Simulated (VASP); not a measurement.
# MgO (I4/mmm) in VASP: further runs, part 2 of 2

VASP 6.6.1.

**4. Single point, PBEsol**

The input, INCAR:

```
PREC = Accurate
ENCUT = 520
EDIFF = 1E-7
ISMEAR = 0
SIGMA = 0.05
LREAL = False
LASPH = True
NELM = 80
ALGO = Normal
ISIF = 2
LWAVE = False
LCHARG = True
GGA = PS
LELF = True
LVHAR = True
NBANDS = 11
```

The input, KPOINTS:

```
Automatic mesh
0
Gamma
  10 10 10
```

The input, POSCAR:

```
MgO
1.0
    0.0000000000      1.8652253293      2.7978379939
    1.8652253293      0.0000000000      2.7978379939
    1.8652253293      1.8652253293      0.0000000000
Mg O
1 1
Direct
    0.0000000000      0.0000000000      0.0000000000
    0.5000000000      0.5000000000      0.5000000000
```

Potentials or basis: VASP PAW PBE potentials, release 64 (Mg, O).

Launch:

```sh
cat potpaw_PBE.64/Mg/POTCAR potpaw_PBE.64/O/POTCAR > POTCAR
mpirun -np 1 vasp_std > vasp.out
```

OUTCAR:

```text
PREC = Accurate
   ENCUT = 520
   EDIFF = 1E-7
   ISMEAR = 0
   LREAL = False
   LASPH = True
   NELM = 80
   ISIF = 2
   GGA = PS

 ion  position               nearest neighbor table
   1  0.000  0.000  0.000-   2 1.87   2 1.87   2 1.87   2 1.87   2 2.80   2 2.80
   2  0.500  0.500  0.500-   1 1.87   1 1.87   1 1.87   1 1.87   1 2.80   1 2.80

  LATTYP: Found a body centered tetragonal cell.
 ALAT       =     2.6378269576
 C/A-ratio  =     2.1213203435

  Lattice vectors:

 A1 = (  -1.8652253293,   0.0000000000,   2.7978379939)
 A2 = (   1.8652253293,   0.0000000000,   2.7978379939)
 A3 = (   0.0000000000,   1.8652253293,  -2.7978379939)

Analysis of symmetry for initial positions (statically):
=====================================================================
 Subroutine PRICEL returns:
 Original cell was already a primitive cell.

 Routine SETGRP: Setting up the symmetry group for a
 body centered tetragonal supercell.

 Subroutine GETGRP returns: Found 16 space group operations
 (whereof 16 operations were pure point group operations)
 out of a pool of 16 trial point group operations.

The static configuration has the point symmetry D_4h.

Analysis of symmetry for dynamics (positions and initial velocities):
=====================================================================
 Subroutine PRICEL returns:
 Original cell was already a primitive cell.

 Routine SETGRP: Setting up the symmetry group for a
 body centered tetragonal supercell.

 Subroutine GETGRP returns: Found 16 space group operations
 (whereof 16 operations were pure point group operations)
 out of a pool of 16 trial point group operations.

The dynamic configuration has the point symmetry D_4h.

 Subroutine INISYM returns: Found 16 space group operations
 (whereof 16 operations are pure point group operations),
 and found     1 'primitive' translations

----------------------------------------------------------------------------------------

                                     Primitive cell

  volume of cell :      19.4677

  direct lattice vectors                    reciprocal lattice vectors
     0.000000000  1.865225329  2.797837994    -0.268064127  0.268064127  0.178709418
     1.865225329  0.000000000  2.797837994     0.268064127 -0.268064127  0.178709418
     1.865225329  1.865225329  0.000000000     0.268064127  0.268064127 -0.178709418

  length of vectors
     3.362582783  3.362582783  2.637826958     0.419110736  0.419110736  0.419110736

  position of ions in fractional coordinates (direct lattice)
     0.000000000  0.000000000  0.000000000
     0.500000000  0.500000000  0.500000000

  ion indices of the primitive-cell ions
   primitive index   ion index
                 1           1
                 2           2

----------------------------------------------------------------------------------------

 KPOINTS: Automatic mesh

Automatic generation of k-mesh.
 Grid dimensions read from file:
 generate k-points for:   10   10   10

 Generating k-lattice:

  Cartesian coordinates                     Fractional coordinates (reciprocal lattice)
    -0.026806413  0.026806413  0.017870942     0.100000000  0.000000000  0.000000000
     0.026806413 -0.026806413  0.017870942     0.000000000  0.100000000  0.000000000
     0.026806413  0.026806413 -0.017870942     0.000000000  0.000000000  0.100000000

  Length of vectors
     0.041911074  0.041911074  0.041911074

  Shift w.r.t. Gamma in fractional coordinates (k-lattice)
     0.000000000  0.000000000  0.000000000

 Subroutine IBZKPT returns following result:
 ===========================================

 Found    102 irreducible k-points:

 Following reciprocal coordinates:
            Coordinates               Weight
  0.000000  0.000000  0.000000      1.000000
  0.100000  0.000000  0.000000      8.000000
  0.200000  0.000000  0.000000      8.000000
  0.300000  0.000000  0.000000      8.000000
  0.400000  0.000000  0.000000      8.000000
  0.500000  0.000000  0.000000      4.000000
[... 16 lines left out ...]
  0.300000  0.300000  0.000000      2.000000
  0.400000  0.300000  0.000000      8.000000
 [... further k-points ...]
   k-points           NKPTS =    102   k-points in BZ     NKDIM =    102   number of bands    NBANDS=     11
   number of dos      NEDOS =    301   number of ions     NIONS =      2
   total plane-waves  NPLWV =  15680
   dimension x,y,z NGX =    28 NGY =   28 NGZ =   20
   dimension x,y,z NGXF=    56 NGYF=   56 NGZF=   40
   ions per type =               1   1
   NGX,Y,Z   is equivalent  to a cutoff of  13.84, 13.84, 12.60 a.u.
   NGXF,Y,Z  is equivalent  to a cutoff of  27.69, 27.69, 25.21 a.u.
 SYSTEM =  unknown system
   PREC   = accura    normal or accurate (medium, high low for compatibility)
   ISTART =      0    job   : 0-new  1-cont  2-samecut
   ICHARG =      2    charge: 1-file 2-atom 10-const
   ISPIN  =      1    spin polarized calculation?
   LNONCOLLINEAR =      F non collinear calculations
   LSORBIT =      F    spin-orbit coupling
   LASPH  =      T    aspherical Exc in radial PAW
   ENCUT  =  520.0 eV  38.22 Ry    6.18 a.u.   6.25  6.25  4.90*2*pi/ulx,y,z
   NELM   =     80;   NELMIN=  2; NELMDL= -5     # of ELM steps
   EDIFF  = 0.1E-06   stopping-criterion for ELM
   LREAL  =      F    real-space projection
   EDIFFG = 0.1E-05   stopping-criterion for IOM
   NSW    =      0    number of steps for IOM
   IBRION =     -1    ionic relax: 0-MD 1-quasi-New 2-CG
   NFREE  =      0    steps in history (QN), initial steepest desc. (CG)
   ISIF   =      2    stress and relaxation
   ISYM   =      2    0-nonsym 1-usesym 2-fastsym
   POTIM  = 0.5000    time-step for ionic-motion
   TEBEG  =    0.0;   TEEND  =   0.0 temperature during run
   PSTRESS=    0.0 pullay stress
   NELECT =       8.0000    total number of electrons
   NUPDOWN=      -1.0000    fix difference up-down
   EMIN   =  10.00;   EMAX   =-10.00  energy-range for DOS
   EFERMI =   0.00;   METHOD = LEGACY
   ISMEAR =     0;   SIGMA  =   0.05  broadening in eV -4-tet -1-fermi 0-gaus
   EFERMI_NEDOS =   21; number of points for ismear=-14 and -15
   IALGO  =     38    algorithm
   IMIX   =      4    mixing-type and parameters
     AMIX     =   0.40;   BMIX     =  1.00
     AMIX_MAG =   1.60;   BMIX_MAG =  1.00
  volume/ion in A,a.u.               =       9.73        65.69
  Fermi-wavevector in a.u.,A,eV,Ry     =   1.217119  2.300022 20.155386  1.481379
  Thomas-Fermi vector in A             =   2.352450
   LORBIT       =      0    0 simple, 1 ext, 2 COOP (PROOUT), +10 PAW based schemes
   GGA     = PS    functional components
   LHFCALC =     F    Hartree Fock is set to
   AEXX    =    0.0000 exact exchange contribution
   IVDW    =     0    specifies the selected vdW correction
   LEPSILON=     F    determine dielectric tensor
   LRPA    =     F    only Hartree local field effects (RPA)
 non-spin polarized calculation
 Gauss-broadening in eV      SIGMA  =   0.05
  energy-cutoff  :      520.00
  volume of cell :       19.47
 maximum number of plane-waves:       534
 NGX is ok and might be reduce to    28
   NGX = 13   NGY = 13   NGZ =  9

 number of electron       8.0000002 magnetization

 Free energy of the ion-electron system (eV)
  ---------------------------------------------------
  ext. energy  EPLUGINS =         0.00000000
  ---------------------------------------------------
  free energy    TOTEN  =       -11.52919973 eV

  energy without entropy =      -11.52919973  energy(sigma->0) =      -11.52919973

 E-fermi :   2.8209     XC(G=0): -10.8635

 val. band max:        2.5518485284   @ k =   0.0000   0.0000   0.0000
 cond. band min:       6.0109797369   @ k =   0.0000   0.0000   0.0000
 fundamental gap:      3.4591312085
 Fermi energy:         2.8209292099

 k-point     1 :       0.0000    0.0000    0.0000
  band No.  band energies     occupation
      1     -14.7526      2.00000
      2       1.9334      2.00000
      3       2.5518      2.00000
      4       2.5518      2.00000
      5       6.0110      0.00000
      6      16.7017      0.00000
      7      20.3975      0.00000
      8      20.8075      0.00000
      9      21.2475      0.00000
     10      21.2475      0.00000
     11      23.8705      0.00000
[... 309 lines left out ...]
 k-point    24 :       0.4000    0.3000    0.0000
  band No.  band energies     occupation
      1     -14.2145      2.00000
      2      -1.1938      2.00000
      3       1.8537      2.00000
      4       2.3248      2.00000
      5      10.7361      0.00000
      6      15.1440      0.00000
      7      15.4011      0.00000
      8      22.8161      0.00000
      9      23.9473      0.00000
     10      27.9609      0.00000
     11      30.1326      0.00000

 [... further k-points ...]
[... 5 lines left out ...]
  --------------------------------------------------------------------------------------
  -------------------------------------------------------------------------------------
  Total        6.9828841      6.9828841     -1.1524191      0.0000000      0.0000000      0.0000000
  in kB      574.6855082    574.6855082    -94.8431276      0.0000000      0.0000000      0.0000000
  external PRESSURE =     351.5092963 kB  Pullay stress =       0.0000000 kB

 VOLUME and BASIS-vectors are now :
 -----------------------------------------------------------------------------
  energy-cutoff  :      520.00
  volume of cell :       19.47
      direct lattice vectors                 reciprocal lattice vectors
     0.000000000  1.865225329  2.797837994    -0.268064127  0.268064127  0.178709418
     1.865225329  0.000000000  2.797837994     0.268064127 -0.268064127  0.178709418
     1.865225329  1.865225329  0.000000000     0.268064127  0.268064127 -0.178709418

 POSITION                                       TOTAL-FORCE (eV/Angst)
 -----------------------------------------------------------------------------------
      0.00000      0.00000      0.00000         0.000000     -0.000000      0.000000
      1.86523      1.86523      2.79784        -0.000000      0.000000      0.000000
 -----------------------------------------------------------------------------------
    total drift:                                0.000000      0.000000      0.000000

  FREE ENERGIE OF THE ION-ELECTRON SYSTEM (eV)
  ---------------------------------------------------
  free  energy   TOTEN  =       -11.5291997261 eV

  energy  without entropy=      -11.5291997261  energy(sigma->0) =      -11.52919973
```

OSZICAR:

```text
N       E                     dE             d eps       ncg     rms          rms(c)
DAV:   1     0.141343485766E+02    0.14134E+02   -0.46677E+03  2532   0.646E+02
DAV:   2    -0.131648134448E+02   -0.27299E+02   -0.26646E+02  2683   0.138E+02
DAV:   3    -0.137641075487E+02   -0.59929E+00   -0.59879E+00  2650   0.176E+01
DAV:   4    -0.137658119590E+02   -0.17044E-02   -0.17044E-02  2489   0.105E+00
DAV:   5    -0.137658183755E+02   -0.64164E-05   -0.64164E-05  2643   0.607E-02    0.816E+00
DAV:   6    -0.116182536737E+02    0.21476E+01   -0.10653E+01  2382   0.182E+01    0.249E+00
DAV:   7    -0.115596024655E+02    0.58651E-01   -0.66647E-02  2382   0.231E+00    0.152E+00
DAV:   8    -0.115295148556E+02    0.30088E-01   -0.46193E-02  2382   0.211E+00    0.231E-01
DAV:   9    -0.115290878092E+02    0.42705E-03   -0.14960E-03  2474   0.279E-01    0.931E-02
DAV:  10    -0.115292002321E+02   -0.11242E-03   -0.15677E-04  2409   0.958E-02    0.921E-03
DAV:  11    -0.115291996644E+02    0.56768E-06   -0.75156E-06  2558   0.164E-02    0.344E-03
DAV:  12    -0.115291997261E+02   -0.61660E-07   -0.94913E-07  2457   0.752E-03
   1 F= -.11529200E+02 E0= -.11529200E+02  d E =-.150971E-16
```

Wall time 20 s (1 thread of Intel Xeon Platinum 8375C at 2.90GHz (Ice Lake), shared host); peak memory 0.16 GiB.

What came out:

- Free energy: -11.5292 eV
- Pressure: 35.2 GPa
- Band gap on the k mesh: 3.46 eV, direct

Levels at points of the mesh, in eV from the valence-band top:
```tsv
k point	band 2	band 3	band 4	band 5	band 6	band 7
(0.00, 0.00, 0.00)	-0.62	0.00	0.00	3.46	14.15	17.85
(0.50, 0.00, 0.00)	-4.60	-1.33	-0.28	7.03	11.01	15.39
(0.50, 0.50, 0.00)	-4.40	-0.27	-0.27	9.46	11.60	11.98
(0.50, 0.00, 0.50)	-3.58	-2.81	-0.50	9.17	10.49	14.07
```

Caveat: the PAW data sets were made with another functional, which shifts forces and pressure a little.

**5. Single point, PBEsol**

The input, INCAR:

```
SYSTEM = MgO
  PREC = Accurate
  ENCUT = 600
  EDIFF = 1E-6
  ISMEAR = 0
  SIGMA = 0.05
  LREAL = .FALSE.
  LASPH = .TRUE.
  NELM = 120
  ALGO = Normal
  ISIF = 2
  LWAVE = .FALSE.
  LCHARG = .TRUE.
  GGA = PS
  LELF = .TRUE.
  LVHAR = .TRUE.
  NBANDS = 15
  GGA_COMPAT = .FALSE.
```

The input, KPOINTS:

```
regular mesh
0
G
  10 10 10
  0 0 0
```

The input, POSCAR:

```
MgO
1.0
    0.0000000000      2.4648506248      1.6021529061
    2.4648506248      0.0000000000      1.6021529061
    2.4648506248      2.4648506248      0.0000000000
Mg O
1 1
Direct
    0.0000000000      0.0000000000      0.0000000000
    0.5000000000      0.5000000000      0.5000000000
```

Potentials or basis: VASP PAW PBE potentials, release 64 (Mg_sv, O).

Launch:

```sh
cat potpaw_PBE.64/Mg_sv/POTCAR potpaw_PBE.64/O/POTCAR > POTCAR
mpirun -np 1 vasp_std > vasp.out
```

OUTCAR:

```text
SYSTEM = MgO
   PREC = Accurate
   ENCUT = 600
   EDIFF = 1E-6
   ISMEAR = 0
   LREAL = .FALSE.
   LASPH = .TRUE.
   NELM = 120
   ISIF = 2
   GGA = PS

 ion  position               nearest neighbor table
   1  0.000  0.000  0.000-   2 1.60   2 1.60
   2  0.500  0.500  0.500-   1 1.60   1 1.60

  LATTYP: Found a body centered tetragonal cell.
 ALAT       =     3.4858251828
 C/A-ratio  =     0.9192388155

  Lattice vectors:

 A1 = (   0.0000000000,  -2.4648506248,  -1.6021529061)
 A2 = (   0.0000000000,   2.4648506248,  -1.6021529061)
[... 609 lines left out ...]
     11      17.1383      0.00000
     12      17.2752      0.00000
     13      23.3863      0.00000
     14      24.3230      0.00000
     15      29.8345      0.00000

 [... further k-points ...]
[... 5 lines left out ...]
  --------------------------------------------------------------------------------------
  -------------------------------------------------------------------------------------
  Total       -0.9431441     -0.9431441     28.1409793      0.0000000      0.0000000     -0.0000000
  in kB      -77.6199719    -77.6199719   2315.9790202      0.0000000      0.0000000     -0.0000000
  external PRESSURE =     720.2463588 kB  Pullay stress =       0.0000000 kB

 VOLUME and BASIS-vectors are now :
 -----------------------------------------------------------------------------
  energy-cutoff  :      600.00
  volume of cell :       19.47
      direct lattice vectors                 reciprocal lattice vectors
     0.000000000  2.464850625  1.602152906    -0.202852049  0.202852049  0.312080076
     2.464850625  0.000000000  1.602152906     0.202852049 -0.202852049  0.312080076
     2.464850625  2.464850625  0.000000000     0.202852049  0.202852049 -0.312080076

 POSITION                                       TOTAL-FORCE (eV/Angst)
 -----------------------------------------------------------------------------------
      0.00000      0.00000      0.00000        -0.000000     -0.000000      0.000000
      2.46485      2.46485      1.60215         0.000000      0.000000      0.000000
 -----------------------------------------------------------------------------------
    total drift:                                0.000000     -0.000000     -0.000000

  FREE ENERGIE OF THE ION-ELECTRON SYSTEM (eV)
  ---------------------------------------------------
  free  energy   TOTEN  =        -9.6548046035 eV

  energy  without entropy=       -9.6548046035  energy(sigma->0) =       -9.65480460
```

stdout:

```text
POSCAR found type information on POSCAR MgO
 POSCAR found :  2 types and       2 ions
 scaLAPACK will be used
 -----------------------------------------------------------------------------
|                                                                             |
|                                                                             |
|     You enforced a specific xc type in the INCAR file but a different [...] |
|     I HOPE YOU KNOW WHAT YOU ARE DOING!                                     |
|                                                                             |
 -----------------------------------------------------------------------------

 LDA part: xc-table for (Slater+PW92), standard interpolation
 POSCAR, INCAR and KPOINTS ok, starting setup
 FFT: planning ... GRIDC
 FFT: planning ... GRID_SOFT
 FFT: planning ... GRID
 WAVECAR not read
 entering main loop
```

Wall time 22 s (1 thread of AMD EPYC 9R45 (Zen 5), shared host); peak memory 0.13 GiB.

Results:

```yaml
Free_energy: -9.6548 eV
Pressure: 72.0 GPa
Band_gap_on_the_k_mesh: 3.33 eV, indirect (the least direct gap lies 0.8 meV higher)
```

Levels at points of the mesh, in eV from the valence-band top:
```csv
k point,band 6,band 7,band 8,band 9,band 10,band 11
"(0.00, 0.00, 0.00)",-0.30,0.00,0.00,3.33,15.03,16.49
"(0.50, 0.00, 0.00)",-4.21,-1.33,-0.95,7.22,11.09,12.69
"(0.50, 0.50, 0.00)",-2.51,-2.51,-2.00,6.56,12.43,15.74
"(0.50, 0.00, 0.50)",-4.39,-1.00,0.00,9.43,10.63,12.61
```

Caveat: the cutoff is under 1.25 times the usual one of these potentials, so pressure, stress and relaxed cells hold a basis-set (Pulay) error; the PAW data sets were made with another functional, which shifts forces and pressure a little.

**6. Summary**

```tsv
potentials or basis	cell	cutoff (eV)	second run	gap on the mesh (eV)	pressure (GPa)
VASP PAW PBE potentials, release 64 (Mg, O)	a = 3.075, b = 3.075, c = 2.925 Å, angles 61.6, 61.6, 56.8°, 2 atoms	520	-	4.10	-3.8
VASP PAW PBE potentials, release 64 (Mg, O)	a = 2.940, b = 2.940, c = 3.486 Å, angles 53.6, 53.6, 72.7°, 2 atoms	520	-	3.32	74.8
VASP PAW PBE potentials, release 64 (Mg, O)	a = 3.363, b = 3.363, c = 2.638 Å, angles 66.9, 66.9, 46.2°, 2 atoms	520	-	3.46	35.2
VASP PAW PBE potentials, release 64 (Mg_sv, O)	a = 2.940, b = 2.940, c = 3.486 Å, angles 53.6, 53.6, 72.7°, 2 atoms	600	valence_matched	3.33	72.0
```

Alike in all rows: task single point; level PBEsol; no spin polarisation; k mesh 10 × 10 × 10; smearing gaussian 0.05 eV.

Caveats: the PAW data sets were made with another functional, which shifts forces and pressure a little; the cutoff is under 1.25 times the usual one of these potentials, so pressure, stress and relaxed cells hold a basis-set (Pulay) error (some runs).

Total energies depend on the potentials used, so only differences within one code and one set of settings carry meaning.

Checking the settings:

There is a fault in the input of one of the VASP runs behind these results (MgO, PBEsol, 10×10×10 mesh, Mg_sv). ENCUT = 600 eV leaves little margin over the default cutoff (ENMAX) of the Mg_sv potential. An incomplete basis shows most in the stress, where it acts as a false pressure (Pulay stress), and so also in a relaxed cell. The usual choice for stresses is about 1.3 times the largest ENMAX.

So the calculation was run again with this line in the INCAR, all else as before:

```
ENCUT = 650
```

|  | first run | second run |
| --- | --- | --- |
| pressure (GPa) | 72.02 | 71.56 |
| gap on the k mesh (eV) | 3.33 | 3.33 |

With the change the pressure falls by 0.46 GPa. As far as this setting goes, the second run's values are the better ones. The other settings and the input cell are as before, and weren't tested.

Both runs used VASP 6.6.1, the later one in a build with local bug fixes that don't change this comparison. The second took 18 s on one core of an Intel Xeon 6975P-C, on a shared host.
